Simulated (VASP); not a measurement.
# S in VASP: further runs

S is run at these levels: PBE; tasks: single point, relaxation of cell and atoms.

Program: VASP 6.6.1. These are calculated values, not measurements. Logs are shortened: lines on timing, memory, paths and dates and some standing lists are left out, and cuts for length are marked.

## 1. The cell of the first run

The typed cell holds 8 atoms: a = 5.170 Å, b = 5.170 Å, c = 5.170 Å, α = 90.00°, β = 90.00°, γ = 90.00°.

## 2. Single point, PBE

File INCAR:

```
PREC = Accurate ; ENCUT = 520
EDIFF = 1E-7 ; ISMEAR = 0
SIGMA = 0.1 ; LREAL = F
LASPH = T ; NELM = 80
ALGO = Normal ; ISIF = 2
LWAVE = F ; LCHARG = T
GGA = PE ; LELF = T
LVHAR = T ; NBANDS = 34
```

File KPOINTS:

```
regular mesh
0
Gamma
  6 6 6
```

File POSCAR:

```
S
1.0
    0.0000000000      4.2212635887     -2.9846471904
    3.6557215040     -2.1106317944     -2.9846471903
   -3.6557215040     -2.1106317944     -2.9846471903
S
8
Direct
    0.2500000000      0.2500000000      0.2500000000
    0.7500000000      0.2500000000      0.2500000000
    0.2500000000      0.7500000000      0.2500000000
    0.7500000000      0.7500000000      0.2500000000
    0.2500000000      0.2500000000      0.7500000000
    0.7500000000      0.2500000000      0.7500000000
    0.2500000000      0.7500000000      0.7500000000
    0.7500000000      0.7500000000      0.7500000000
```

Potentials or basis: VASP PAW PBE potentials, release 64 (S).

Run with:

```console
$ cat potpaw_PBE.64/S/POTCAR > POTCAR
$ mpirun -np 1 vasp_std > vasp.out
```

OUTCAR:

```text
PREC = Accurate
   ENCUT = 520
   EDIFF = 1E-7
   ISMEAR = 0
   LREAL = F
   LASPH = T
   NELM = 80
   ISIF = 2
   GGA = PE

 ion  position               nearest neighbor table
   1  0.250  0.250  0.250-   2 2.58   2 2.58   5 2.58   5 2.58   3 2.58   3 2.58
   2  0.750  0.250  0.250-   1 2.58   1 2.58   6 2.58   6 2.58   4 2.58   4 2.58
   3  0.250  0.750  0.250-   4 2.58   4 2.58   7 2.58   7 2.58   1 2.58   1 2.58
   4  0.750  0.750  0.250-   3 2.58   3 2.58   8 2.58   8 2.58   2 2.58   2 2.58
   5  0.250  0.250  0.750-   6 2.58   6 2.58   7 2.58   1 2.58   7 2.58   1 2.58
   6  0.750  0.250  0.750-   5 2.58   5 2.58   8 2.58   2 2.58   8 2.58   2 2.58
   7  0.250  0.750  0.750-   8 2.58   8 2.58   3 2.58   3 2.58   5 2.58   5 2.58
   8  0.750  0.750  0.750-   7 2.58   7 2.58   4 2.58   4 2.58   6 2.58   6 2.58

  LATTYP: Found a trigonal (rhomboedric) cell.
 ALAT       =     5.1698341498
 COS(alpha) =    -0.0000529159

  Lattice vectors:

 A1 = (   0.0000000000,   4.2212635887,  -2.9846471904)
 A2 = (   3.6557215040,  -2.1106317944,  -2.9846471903)
 A3 = (  -3.6557215040,  -2.1106317944,  -2.9846471903)

Analysis of symmetry for initial positions (statically):
=====================================================================
 Subroutine PRICEL returns following result:

  LATTYP: Found a trigonal (rhomboedric) cell.
 ALAT       =     2.5849170749
 COS(alpha) =    -0.0000529159

  Lattice vectors:

 A1 = (   0.0000000000,   2.1106317944,  -1.4923235952)
 A2 = (   1.8278607520,  -1.0553158972,  -1.4923235952)
 A3 = (  -1.8278607520,  -1.0553158972,  -1.4923235952)

   8 primitive cells build up your supercell.

 Routine SETGRP: Setting up the symmetry group for a
 trigonal (rhombohedral) supercell.

 Subroutine GETGRP returns: Found 12 space group operations
 (whereof 12 operations were pure point group operations)
 out of a pool of 12 trial point group operations.

The static configuration has the point symmetry D_3d.

Analysis of symmetry for dynamics (positions and initial velocities):
=====================================================================
 Subroutine PRICEL returns following result:

  LATTYP: Found a trigonal (rhomboedric) cell.
 ALAT       =     2.5849170749
 COS(alpha) =    -0.0000529159

  Lattice vectors:

 A1 = (   0.0000000000,   2.1106317944,  -1.4923235952)
 A2 = (   1.8278607520,  -1.0553158972,  -1.4923235952)
 A3 = (  -1.8278607520,  -1.0553158972,  -1.4923235952)

   8 primitive cells build up your supercell.

 Routine SETGRP: Setting up the symmetry group for a
 trigonal (rhombohedral) supercell.

 Subroutine GETGRP returns: Found 12 space group operations
 (whereof 12 operations were pure point group operations)
 out of a pool of 12 trial point group operations.

The dynamic configuration has the point symmetry D_3d.

 Subroutine INISYM returns: Found 12 space group operations
 (whereof 12 operations are pure point group operations),
 and found     8 'primitive' translations

----------------------------------------------------------------------------------------

                                     Primitive cell

  volume of cell :      17.2719

  direct lattice vectors                    reciprocal lattice vectors
     0.000000000  2.110631794 -1.492323595     0.000000000  0.315861188 -0.223365317
     1.827860752 -1.055315897 -1.492323595     0.273543813 -0.157930594 -0.223365317
    -1.827860752 -1.055315897 -1.492323595    -0.273543813 -0.157930594 -0.223365317

  length of vectors
     2.584917075  2.584917075  2.584917075     0.386859607  0.386859607  0.386859607

  position of ions in fractional coordinates (direct lattice)
     0.500000000  0.500000000  0.500000000

  ion indices of the primitive-cell ions
   primitive index   ion index
                 1           1

----------------------------------------------------------------------------------------

 KPOINTS: regular mesh

Automatic generation of k-mesh.
 Grid dimensions read from file:
 generate k-points for:    6    6    6

 Generating k-lattice:

  Cartesian coordinates                     Fractional coordinates (reciprocal lattice)
     0.000000000  0.026321766 -0.018613776     0.166666667  0.000000000  0.000000000
     0.022795318 -0.013160883 -0.018613776     0.000000000  0.166666667 -0.000000000
    -0.022795318 -0.013160883 -0.018613776     0.000000000 -0.000000000  0.166666667

  Length of vectors
     0.032238301  0.032238301  0.032238301

  Shift w.r.t. Gamma in fractional coordinates (k-lattice)
     0.000000000  0.000000000  0.000000000

 Subroutine IBZKPT returns following result:
 ===========================================

 Found     32 irreducible k-points:

 Following reciprocal coordinates:
            Coordinates               Weight
  0.000000  0.000000  0.000000      1.000000
  0.166667 -0.000000 -0.000000      6.000000
  0.333333 -0.000000 -0.000000      6.000000
  0.500000 -0.000000 -0.000000      3.000000
  0.166667  0.166667 -0.000000      6.000000
  0.333333  0.166667 -0.000000     12.000000
[... 16 lines left out ...]
  0.500000  0.500000  0.166667      6.000000
 -0.333333  0.500000  0.166667     12.000000
 [... further k-points ...]
   k-points           NKPTS =     32   k-points in BZ     NKDIM =     32   number of bands    NBANDS=     34
   number of dos      NEDOS =    301   number of ions     NIONS =      8
   total plane-waves  NPLWV =  64000
   dimension x,y,z NGX =    40 NGY =   40 NGZ =   40
   dimension x,y,z NGXF=    80 NGYF=   80 NGZF=   80
   ions per type =               8
   NGX,Y,Z   is equivalent  to a cutoff of  12.86, 12.86, 12.86 a.u.
   NGXF,Y,Z  is equivalent  to a cutoff of  25.73, 25.73, 25.73 a.u.
 SYSTEM =  unknown system
   PREC   = accura    normal or accurate (medium, high low for compatibility)
   ISTART =      0    job   : 0-new  1-cont  2-samecut
   ICHARG =      2    charge: 1-file 2-atom 10-const
   ISPIN  =      1    spin polarized calculation?
   LNONCOLLINEAR =      F non collinear calculations
   LSORBIT =      F    spin-orbit coupling
   LASPH  =      T    aspherical Exc in radial PAW
   ENCUT  =  520.0 eV  38.22 Ry    6.18 a.u.   9.61  9.61  9.61*2*pi/ulx,y,z
   NELM   =     80;   NELMIN=  2; NELMDL= -5     # of ELM steps
   EDIFF  = 0.1E-06   stopping-criterion for ELM
   LREAL  =      F    real-space projection
   EDIFFG = 0.1E-05   stopping-criterion for IOM
   NSW    =      0    number of steps for IOM
   IBRION =     -1    ionic relax: 0-MD 1-quasi-New 2-CG
   NFREE  =      0    steps in history (QN), initial steepest desc. (CG)
   ISIF   =      2    stress and relaxation
   ISYM   =      2    0-nonsym 1-usesym 2-fastsym
   POTIM  = 0.5000    time-step for ionic-motion
   TEBEG  =    0.0;   TEEND  =   0.0 temperature during run
   PSTRESS=    0.0 pullay stress
   NELECT =      48.0000    total number of electrons
   NUPDOWN=      -1.0000    fix difference up-down
   EMIN   =  10.00;   EMAX   =-10.00  energy-range for DOS
   EFERMI =   0.00;   METHOD = LEGACY
   ISMEAR =     0;   SIGMA  =   0.10  broadening in eV -4-tet -1-fermi 0-gaus
   EFERMI_NEDOS =   21; number of points for ismear=-14 and -15
   IALGO  =     38    algorithm
   IMIX   =      4    mixing-type and parameters
     AMIX     =   0.40;   BMIX     =  1.00
     AMIX_MAG =   1.60;   BMIX_MAG =  1.00
  volume/ion in A,a.u.               =      17.27       116.56
  Fermi-wavevector in a.u.,A,eV,Ry     =   1.150832  2.174757 18.019753  1.324415
  Thomas-Fermi vector in A             =   2.287494
   LORBIT       =      0    0 simple, 1 ext, 2 COOP (PROOUT), +10 PAW based schemes
   GGA     = PE    functional components
   LHFCALC =     F    Hartree Fock is set to
   AEXX    =    0.0000 exact exchange contribution
   IVDW    =     0    specifies the selected vdW correction
   LEPSILON=     F    determine dielectric tensor
   LRPA    =     F    only Hartree local field effects (RPA)
 non-spin polarized calculation
 Gauss-broadening in eV      SIGMA  =   0.10
  energy-cutoff  :      520.00
  volume of cell :      138.18
 maximum number of plane-waves:      3771
 NGX is ok and might be reduce to    40
   NGX = 19   NGY = 19   NGZ = 19

 number of electron      47.9999992 magnetization

 Free energy of the ion-electron system (eV)
  ---------------------------------------------------
  ext. energy  EPLUGINS =         0.00000000
  ---------------------------------------------------
  free energy    TOTEN  =       -28.05631074 eV

  energy without entropy =      -28.02938014  energy(sigma->0) =      -28.04284544

 E-fermi :   6.8843     XC(G=0): -10.5380

 val. band max:        6.8785974271   @ k =  -0.3333   0.3333   0.1667
 cond. band min:       6.9175986764   @ k =  -0.1667   0.3333   0.1667
 fundamental gap:      0.0390012493
 Fermi energy:         6.8843146295

 k-point     1 :       0.0000    0.0000    0.0000
  band No.  band energies     occupation
      1     -10.0104      2.00000
      2      -7.2899      2.00000
      3      -7.2899      2.00000
      4      -7.2899      2.00000
      5      -4.5615      2.00000
      6      -4.5615      2.00000
[... 26 lines left out ...]
     33      11.2054      0.00000
     34      11.2054      0.00000

 k-point     2 :       0.1667   -0.0000   -0.0000
  band No.  band energies     occupation
      1      -9.8891      2.00000
      2      -7.5959      2.00000
      3      -7.1695      2.00000
      4      -7.1695      2.00000
      5      -4.8747      2.00000
      6      -4.8747      2.00000
[... 26 lines left out ...]
     33      10.4563      0.00000
     34      11.0950      0.00000
[... 775 lines left out ...]
     33      14.3769      0.00000
     34      14.3773      0.00000

 k-point    24 :      -0.3333    0.5000    0.1667
  band No.  band energies     occupation
      1      -8.3725      2.00000
      2      -8.3725      2.00000
      3      -7.1120      2.00000
      4      -7.1117      2.00000
      5      -6.0876      2.00000
      6      -6.0874      2.00000
[... 26 lines left out ...]
     33      12.9816      0.00000
     34      12.9818      0.00000

 [... further k-points ...]

------------------------ aborting loop because EDIFF is reached ----------------------------------------

  FORCE on cell =-STRESS in cart. coord.  units (eV):
  Direction    XX          YY          ZZ          XY          YZ          ZX
  --------------------------------------------------------------------------------------
  -------------------------------------------------------------------------------------
  Total       -0.0969773     -0.0969773     -0.0944306      0.0000000      0.0000000     -0.0000000
  in kB       -1.1244782     -1.1244782     -1.0949479      0.0000000      0.0000000     -0.0000000
  external PRESSURE =      -1.1146348 kB  Pullay stress =       0.0000000 kB

 VOLUME and BASIS-vectors are now :
 -----------------------------------------------------------------------------
  energy-cutoff  :      520.00
  volume of cell :      138.18
      direct lattice vectors                 reciprocal lattice vectors
     0.000000000  4.221263589 -2.984647190     0.000000000  0.157930594 -0.111682659
     3.655721504 -2.110631794 -2.984647190     0.136771907 -0.078965297 -0.111682659
    -3.655721504 -2.110631794 -2.984647190    -0.136771907 -0.078965297 -0.111682659

 POSITION                                       TOTAL-FORCE (eV/Angst)
 -----------------------------------------------------------------------------------
      0.00000     -0.00000     -2.23849         0.000000      0.000000      0.000000
      0.00000      2.11063     -3.73081         0.000000     -0.000000      0.000000
      1.82786     -1.05532     -3.73081         0.000000     -0.000000     -0.000000
      1.82786      1.05532     -5.22313        -0.000000      0.000000     -0.000000
     -1.82786     -1.05532     -3.73081        -0.000000      0.000000     -0.000000
     -1.82786      1.05532     -5.22313        -0.000000      0.000000      0.000000
      0.00000     -2.11063     -5.22313        -0.000000     -0.000000     -0.000000
      0.00000     -0.00000     -6.71546        -0.000000     -0.000000      0.000000
 -----------------------------------------------------------------------------------
    total drift:                               -0.000000     -0.000000     -0.000000

  FREE ENERGIE OF THE ION-ELECTRON SYSTEM (eV)
  ---------------------------------------------------
  free  energy   TOTEN  =       -28.0563107433 eV

  energy  without entropy=      -28.0293801412  energy(sigma->0) =      -28.04284544
```

It took 2.3 min on 1 thread of Oxide Virtual Turin-like, shared host; peak memory 0.24 GiB.

Results:

```yaml
Free_energy: -28.0563 eV
Pressure: -0.1 GPa
Band_gap_on_the_k_mesh: zero (band 24 reaches 9.62 eV, above the bottom of band 25 at 5.14 eV)
```

Levels at points of the mesh, in eV from the Fermi level:
```
           k point  band 20  band 21  band 22  band 23  band 24  band 25  band 26  band 27  band 28  band 29
(0.00, 0.00, 0.00)    -3.74     1.48     1.48     1.48     2.73     2.73     2.73     2.99     2.99     2.99
(0.50, 0.00, 0.00)    -1.91    -1.91    -1.91    -0.01    -0.01     2.14     2.14     2.14     2.14     3.58
(0.50, 0.50, 0.00)    -2.94    -1.49    -1.49    -1.49    -1.49    -0.70    -0.70    -0.70    -0.70     2.78
(0.50, 0.50, 0.50)    -2.56    -2.56    -2.56    -2.56    -2.56    -1.74    -1.74    -1.74    -1.74    -1.74
```

## 3. Relaxation of cell and atoms, PBE

This run uses another cell than the first one, of 17.22 Å³/atom, 0.997 times its volume.

File INCAR:

```
SYSTEM = S
PREC = Accurate
ENCUT = 600
EDIFF = 1E-7
ISMEAR = 0
SIGMA = 0.1
LREAL = .FALSE.
LASPH = .TRUE.
NELM = 100
ALGO = Normal
ISIF = 3
LWAVE = .FALSE.
LCHARG = .FALSE.
GGA = PE
IBRION = 2
NSW = 80
EDIFFG = -0.015
```

File KPOINTS:

```
Automatic mesh
0
G
  6 6 6
  0 0 0
```

Changes to POSCAR since step 2:

```diff
@@ -2,5 +2,5 @@
 1.0
-    0.0000000000      4.2212635887     -2.9846471904
-    3.6557215040     -2.1106317944     -2.9846471903
-   -3.6557215040     -2.1106317944     -2.9846471903
+    0.0000000000      4.2172999192     -2.9813711980
+    3.6522888655     -2.1086499597     -2.9813711979
+   -3.6522888655     -2.1086499597     -2.9813711979
 S
```

Potentials or basis: VASP PAW PBE potentials, release 64 (S).

Run with:

```console
$ cat potpaw_PBE.64/S/POTCAR > POTCAR
$ mpirun -np 1 vasp_std > vasp.out
```

It took 10 min on 1 thread of Oxide Virtual Turin-like, shared host; peak memory 0.28 GiB.

The run converged. Its results:

* Free energy: -27.9852 eV
* Relaxed volume: 17.26 Å³/atom
* Relaxed cell: a = 5.168 Å, b = 5.168 Å, c = 5.168 Å, α = 90.02°, β = 90.02°, γ = 90.02°
* Space group after relaxing (to 0.05 Å): Pm-3m (No. 221)
* Energy gained by relaxing: 0.0 meV/atom
* Ionic steps: 3
* Pressure after relaxing: 0.0 GPa

The path:
```
step  energy change (eV)  largest force (eV/Å)  pressure (GPa)  volume (Å³)
   1              0.0000                0.0000            0.15       137.76
   2             -0.0001                0.0000           -0.05       138.09
   3             -0.0002                0.0000           -0.02       138.04
```

Final structure:
```
S
1.0
     0.00000    4.22041   -2.98297
     3.65498   -2.11021   -2.98297
    -3.65498   -2.11021   -2.98297
S
8
Direct
  0.25000 0.25000 0.25000
  0.75000 0.25000 0.25000
  0.25000 0.75000 0.25000
  0.75000 0.75000 0.25000
  0.25000 0.25000 0.75000
  0.75000 0.25000 0.75000
  0.25000 0.75000 0.75000
  0.75000 0.75000 0.75000
```

Levels at points of the mesh, in eV from the Fermi level:
```tsv
k point	band 22	band 23	band 24	band 25	band 26	band 27
(0.00, 0.00, 0.00)	1.45	1.45	2.69	2.69	2.69	2.96
(0.50, 0.00, 0.00)	-1.95	-0.04	-0.04	2.11	2.11	2.11
(0.50, 0.50, 0.00)	-1.53	-1.53	-1.53	-0.73	-0.73	-0.73
(0.50, 0.50, 0.50)	-2.60	-2.60	-2.60	-1.78	-1.78	-1.78
```

Caveat: the bands computed are all filled at some k points, so no gap is given.

The «fundamental gap» in VASP's log is the distance between the sampled levels on either side of the Fermi energy, which even a metal has on a finite mesh.

A second look at the settings:

There is a warning in the output of one of the VASP runs behind these results (S, PBE, 6×6×6 mesh):

```
Your highest band is occupied at some k-points! Unless you are
performing a calculation for an insulator or semiconductor, without
unoccupied bands, you have included TOO FEW BANDS!! Please increase
the parameter NBANDS in file INCAR to ensure that the highest band
is unoccupied at all k-points. It is always recommended to include
a few unoccupied bands to accelerate the convergence of
molecular-dynamics runs (even for insulators or semiconductors),
since the presence of unoccupied bands improves wavefunction
prediction and helps to suppress 'band-crossings'.
```

With 29 bands the highest one wasn't always empty. A run without an empty band can't tell whether further states should be occupied, and if they should, its results are off.

The run was repeated with this line in the INCAR, all else as before:

```
NBANDS = 41
```

The warning no longer appears.

|  | first run | second run |
| --- | --- | --- |
| energy per atom, σ → 0 (eV) | -3.4966 | -3.5056 |
| relaxed volume per atom (Å³) | 17.26 | 17.27 |
| relaxed length of the first cell vector (Å) | 5.168 | 5.170 |

With the change the energy per atom falls by 0.0090 eV. As far as this setting goes, the second run's values are the better ones. The other settings and the input cell are as before, and weren't tested.

Both runs used VASP 6.6.1, the later one in a build with local bug fixes that don't change this comparison. The second took 194 s on one core of an Intel Xeon Platinum 8259CL, on a shared host.
